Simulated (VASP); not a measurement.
# BaS (Pm-3m) in VASP: a series of runs, part 2 of 2

VASP 6.6.1. Earlier steps stand in the parts before.

## 3. Dielectric tensor, r2SCAN

INCAR

```
ALGO = Normal
EDIFF = 1E-8
ENCUT = 520
ISIF = 2
ISMEAR = 0
LASPH = True
LCALCEPS = True
LCHARG = False
LMIXTAU = True
LREAL = False
LWAVE = False
METAGGA = R2SCAN
NELM = 80
PREC = Accurate
SIGMA = 0.01
```

KPOINTS

```
k-points
0
Gamma
  6 6 6
```

POSCAR

```
BaS
1.0
    3.8337582597      0.0000000000      0.0000000000
    0.0000000000      3.8337582597      0.0000000000
    0.0000000000      0.0000000000      3.8337582597
Ba S
1 1
Direct
    0.0000000000      0.0000000000      0.0000000000
    0.5000000000      0.5000000000      0.5000000000
```

Potentials or basis: VASP PAW PBE potentials, release 64 (Ba_sv, S).

Started as:

```
> cat potpaw_PBE.64/Ba_sv/POTCAR potpaw_PBE.64/S/POTCAR > POTCAR
> mpirun -np 1 vasp_std > vasp.out
```

OUTCAR:

```text
EDIFF = 1E-8
   ENCUT = 520
   ISIF = 2
   ISMEAR = 0
   LASPH = True
   LREAL = False
   METAGGA = R2SCAN
   NELM = 80
   PREC = Accurate

 ion  position               nearest neighbor table
   1  0.000  0.000  0.000-   2 3.32   2 3.32   2 3.32   2 3.32   2 3.32   2 3.32   2 3.32   2 3.32

   2  0.500  0.500  0.500-   1 3.32   1 3.32   1 3.32   1 3.32   1 3.32   1 3.32   1 3.32   1 3.32

  LATTYP: Found a simple cubic cell.
 ALAT       =     3.8337582597

  Lattice vectors:

 A1 = (   3.8337582597,   0.0000000000,   0.0000000000)
 A2 = (   0.0000000000,   3.8337582597,   0.0000000000)
 A3 = (   0.0000000000,   0.0000000000,   3.8337582597)

Analysis of symmetry for initial positions (statically):
=====================================================================
 Subroutine PRICEL returns:
 Original cell was already a primitive cell.

 Routine SETGRP: Setting up the symmetry group for a
[... 555 lines left out ...]
  y     0.00000     0.00000     0.00000     0.00000     0.00000     0.00000
  z     0.00000     0.00000     0.00000     0.00000     0.00000     0.00000

 PIEZOELECTRIC TENSOR (including local field effects) (C/m^2)
          XX          YY          ZZ          XY          YZ          ZX
  --------------------------------------------------------------------------------
  x     0.00000     0.00000     0.00000     0.00000     0.00000     0.00000
  y     0.00000     0.00000     0.00000     0.00000     0.00000     0.00000
  z     0.00000     0.00000     0.00000     0.00000     0.00000     0.00000

 BORN EFFECTIVE CHARGES (including local field effects) (in |e|, cummulative output)
 ---------------------------------------------------------------------------------
 ion    1
    1     2.87740     0.00000     0.00000
    2    -0.00000     2.87740     0.00000
    3     0.00000     0.00000     2.87740
 ion    2
    1    -2.87740    -0.00000     0.00000
    2     0.00000    -2.87740     0.00000
    3    -0.00000     0.00000    -2.87740

  FORCE on cell =-STRESS in cart. coord.  units (eV):
  Direction    XX          YY          ZZ          XY          YZ          ZX
  --------------------------------------------------------------------------------------
  -------------------------------------------------------------------------------------
  Total        0.3423077      0.3423077      0.3423077      0.0000000      0.0000000      0.0000000
  in kB        9.7331415      9.7331415      9.7331415      0.0000000      0.0000000      0.0000000
  external PRESSURE =       9.7331415 kB  Pullay stress =       0.0000000 kB

 VOLUME and BASIS-vectors are now :
 -----------------------------------------------------------------------------
  energy-cutoff  :      520.00
  volume of cell :       56.35
      direct lattice vectors                 reciprocal lattice vectors
     3.833758260  0.000000000  0.000000000     0.260840651  0.000000000  0.000000000
     0.000000000  3.833758260  0.000000000     0.000000000  0.260840651  0.000000000
     0.000000000  0.000000000  3.833758260     0.000000000  0.000000000  0.260840651

 POSITION                                       TOTAL-FORCE (eV/Angst)
 -----------------------------------------------------------------------------------
      0.00000      0.00000      0.00000         0.000000      0.000000      0.000000
      1.91688      1.91688      1.91688         0.000000      0.000000      0.000000
 -----------------------------------------------------------------------------------
    total drift:                                0.000000     -0.000000     -0.000000

  FREE ENERGIE OF THE ION-ELECTRON SYSTEM (eV)
  ---------------------------------------------------
  free  energy   TOTEN  =       -38.8023911535 eV

  energy  without entropy=      -38.8023911535  energy(sigma->0) =      -38.80239115
```

stdout:

```text
POSCAR found type information on POSCAR BaS
 POSCAR found :  2 types and       2 ions
 scaLAPACK will be used
 -----------------------------------------------------------------------------
[... 111 lines left out ...]
 p_tot=( -0.115E+02 -0.115E+02 -0.115E+02 )
dp_tot=(  0.207E-07  0.140E-01 -0.128E-08 )  diag[e(oo)]=(    ---    5.49367    ---   )
 p_tot=( -0.115E+02 -0.115E+02 -0.115E+02 )
dp_tot=(  0.206E-07  0.141E-01 -0.132E-08 )  diag[e(oo)]=(    ---    5.53922    ---   )
 p_tot=( -0.115E+02 -0.115E+02 -0.115E+02 )
dp_tot=(  0.204E-07  0.142E-01 -0.133E-08 )  diag[e(oo)]=(    ---    5.56361    ---   )
 p_tot=( -0.115E+02 -0.115E+02 -0.115E+02 )
dp_tot=(  0.203E-07  0.142E-01 -0.133E-08 )  diag[ [...]
```

It took 27 min on 1 thread of Intel Xeon Platinum 8375C at 2.90GHz (Ice Lake), shared host; peak memory 0.28 GiB.

What came out:

| Property | Result |
| --- | --- |
| Band gap on the k mesh | 1.81 eV (least direct gap 1.91 eV) |
| Electronic dielectric tensor (diagonal) | 5.57 |
| Born charges (mean of the diagonal) | Ba +2.88; S -2.88 e |

Levels at points of the mesh, in eV from the valence-band top:
| k point | band 6 | band 7 | band 8 | band 9 | band 10 | band 11 |
| --- | --- | --- | --- | --- | --- | --- |
| (0.00, 0.00, 0.00) | -0.10 | -0.10 | -0.10 | 1.81 | 1.81 | 4.69 |
| (0.50, 0.00, 0.00) | -2.89 | -0.73 | -0.73 | 2.86 | 6.60 | 7.04 |
| (0.50, 0.50, 0.00) | -1.39 | -1.39 | 0.00 | 2.66 | 3.88 | 4.80 |
| (0.50, 0.50, 0.50) | -2.81 | -2.81 | -2.81 | 7.94 | 7.94 | 7.94 |

Electronic dielectric tensor:
```
5.57 0.00 0.00
0.00 5.57 0.00
0.00 0.00 5.57
```

Born effective charge tensors (e):
atom 1, Ba
```
2.88 0.00 0.00
0.00 2.88 0.00
0.00 0.00 2.88
```
atom 2, S
```
-2.88  0.00  0.00
 0.00 -2.88  0.00
 0.00  0.00 -2.88
```

Dipole moments of the cell (e·Å, modulo the quantum; the electronic one includes what the last applied field induces): ionic -11.501, -11.501, -11.501; electronic 0.000, 0.000, 0.014

Caveat: the PAW data sets were made with another functional, which shifts forces and pressure a little; spin-orbit coupling is left out, which moves the levels of the heavy elements.

## 4. Vibrations by perturbation theory, PBEsol

This run uses another cell than the first one, of 26.80 Å³/atom.

INCAR

```
  ALGO = Normal
  EDIFF = 1E-8
  ENCUT = 520
  GGA = PS
  IBRION = 8
  ISIF = 2
  ISMEAR = 0
  LASPH = T
  LCHARG = T
  LEPSILON = T
  LREAL = F
  LWAVE = F
  NBANDS = 15
  NELM = 100
  NSW = 1
  PREC = Accurate
  SIGMA = 0.01
```

KPOINTS is that of step 3.

POSCAR

```
BaS
1.0
    3.7705729550      0.0000000000      0.0000000000
    0.0000000000      3.7705729550      0.0000000000
    0.0000000000      0.0000000000      3.7705729550
Ba S
1 1
Direct
    0.0000000000      0.0000000000      0.0000000000
    0.5000000000      0.5000000000      0.5000000000
```

Potentials or basis: VASP PAW PBE potentials, release 64 (Ba_sv, S).

Started as:

```
> cat potpaw_PBE.64/Ba_sv/POTCAR potpaw_PBE.64/S/POTCAR > POTCAR
> mpirun -np 1 vasp_std > vasp.out
```

OUTCAR:

```text
EDIFF = 1E-8
   ENCUT = 520
   GGA = PS
   IBRION = 8
   ISIF = 2
   ISMEAR = 0
   LASPH = T
   LEPSILON = T
   LREAL = F
   NELM = 100
   NSW = 1
   PREC = Accurate

 ion  position               nearest neighbor table
   1  0.000  0.000  0.000-   2 3.27   2 3.27   2 3.27   2 3.27   2 3.27   2 3.27   2 3.27   2 3.27

   2  0.500  0.500  0.500-   1 3.27   1 3.27   1 3.27   1 3.27   1 3.27   1 3.27   1 3.27   1 3.27

  LATTYP: Found a simple cubic cell.
 ALAT       =     3.7705729550
[... 681 lines left out ...]
      1.885286  1.885286  1.885286     0.900240    0.000000    0.000000
[... 21 lines left out ...]
   6 f/i=    0.001227 THz     0.007712 2PiTHz    0.040941 cm-1     0.005076 meV
             X         Y         Z           dx          dy          dz
      0.000000  0.000000  0.000000     0.609998    0.656514   -0.085580
      1.885286  1.885286  1.885286     0.295021    0.317518   -0.041390

--------------------------------------------------------------------------------------------------------

 MACROSCOPIC STATIC DIELECTRIC TENSOR IONIC CONTRIBUTION
 ------------------------------------------------------
          24.640686    -0.000000     0.000000
          -0.000000    24.640686     0.000000
           0.000000     0.000000    24.640686
 ------------------------------------------------------

 ELASTIC MODULI CONTR FROM IONIC RELAXATION (kBar)
 Direction    XX          YY          ZZ          XY          YZ          ZX
 --------------------------------------------------------------------------------
 XX           0.0000      0.0000      0.0000      0.0000      0.0000      0.0000
 YY           0.0000      0.0000      0.0000      0.0000      0.0000      0.0000
 ZZ           0.0000      0.0000      0.0000      0.0000      0.0000      0.0000
 XY           0.0000      0.0000      0.0000      0.0000      0.0000      0.0000
 YZ           0.0000      0.0000      0.0000      0.0000      0.0000      0.0000
 ZX           0.0000      0.0000      0.0000      0.0000      0.0000      0.0000
 --------------------------------------------------------------------------------

 PIEZOELECTRIC TENSOR IONIC CONTR  for field in x, y, z        (C/m^2)
          XX          YY          ZZ          XY          YZ          ZX
  --------------------------------------------------------------------------------
  x     0.00000     0.00000     0.00000     0.00000     0.00000     0.00000
  y     0.00000     0.00000     0.00000     0.00000     0.00000     0.00000
  z     0.00000     0.00000     0.00000     0.00000     0.00000     0.00000
```

stdout:

```text
POSCAR found type information on POSCAR BaS
 POSCAR found :  2 types and       2 ions
 scaLAPACK will be used
 -----------------------------------------------------------------------------
|                                                                             |
|                                                                             |
[... 39 lines left out ...]
 first order change of Fermi-energy   0.47634E-03
 force on displaced ion       1 direction 1 :  -1.367   0.000   0.000
 Born effective charge ion    1 direction 1 :   3.125   0.000   0.000
 Linear response progress:
 first order change of Fermi-energy   0.17338E-03
 force on displaced ion       2 direction 1 :  -1.365  -0.000   0.000
 Born effective charge ion    2 direction 1 :  -3.191   0.000   0.000
 Born effective charges drift removed
 Linear response finished
```

It took 6 min on 1 thread of Intel Xeon 8259CL, shared host; peak memory 0.24 GiB.

What came out:

```yaml
Electronic_dielectric_tensor_diagonal: 7.32
Born_charges_mean_of_the_diagonal: Ba +3.16; S -3.16 e
Highest_phonon_frequency_at_Γ_LO-TO_splitting_left_out: 120 cm⁻¹
```

Phonon frequencies in cm⁻¹ (negative: imaginary):
```tsv
q point	frequencies
(0.000, 0.000, 0.000)	0 0 0 120 120 120
```

Electronic dielectric tensor:
```
7.32 0.00 0.00
0.00 7.32 0.00
0.00 0.00 7.32
```

Born effective charge tensors (e):
atom 1, Ba
```
3.16 0.00 0.00
0.00 3.16 0.00
0.00 0.00 3.16
```
atom 2, S
```
-3.16  0.00  0.00
 0.00 -3.16  0.00
 0.00  0.00 -3.16
```

Caveat: the cell stands under pressure or tension, which shifts response properties; the PAW data sets were made with another functional, which shifts forces and pressure a little; spin-orbit coupling is left out, which moves the levels of the heavy elements.

## 5. Summary

| task | level | cell | gap on the mesh (eV) |
| --- | --- | --- | --- |
| dielectric tensor | PBE | a = 3.834 Å, 2 atoms | 1.44 |
| dielectric tensor | r2SCAN | a = 3.834 Å, 2 atoms | 1.81 |
| vibrations by perturbation theory | PBEsol | a = 3.771 Å, 2 atoms | - |

Alike in all rows: potentials or basis VASP PAW PBE potentials, release 64 (Ba_sv, S); no spin polarisation; k mesh 6 × 6 × 6; cutoff (eV) 520; smearing gaussian 0.01 eV.

Caveats: spin-orbit coupling is left out, which moves the levels of the heavy elements; the PAW data sets were made with another functional, which shifts forces and pressure a little (at least some runs); the cell stands under pressure or tension, which shifts response properties (at least some runs).

Absolute energies hang on the potentials; compare differences alone.

A second look at the settings:

There is a warning in the output of one of the VASP runs behind these results (BaS, r2SCAN, 6×6×6 mesh):

```
One or more components of EFIELD_PEAD are too large for comfort. In
all probability, you are too near to the onset of Zener tunneling.
Possible SOLUTIONS:
) Choose a smaller electric field.
) Use a less dense grid of k-points.
```

The finite field is too strong for this gap and k mesh. Near the onset of Zener tunnelling the polarised state is no longer stable, and the response needn't be linear. A weaker field also needs a tight EDIFF, as the signal shrinks with it.

The run was repeated with this line in the INCAR, and nothing else changed:

```
EFIELD_PEAD = 0.002 0.002 0.002
```

The warning no longer appears.

|  | first run | second run |
| --- | --- | --- |
| electronic dielectric constant, mean of the diagonal | 5.57 | 5.49 |
| largest Born charge in size, mean of the diagonal (e) | 2.88 | 2.99 |

With the change the largest Born charge rises by 0.11 e and the dielectric constant falls by 0.08 (1.4 %). The weaker field's signal is nearer the noise of the electronic convergence, so the difference is a guide to the uncertainty rather than a correction.

Both runs used VASP 6.6.1, the later one in a build with local bug fixes that don't change this comparison. The second took 11 min on one core of an Intel Xeon Platinum 8375C, on a shared host.
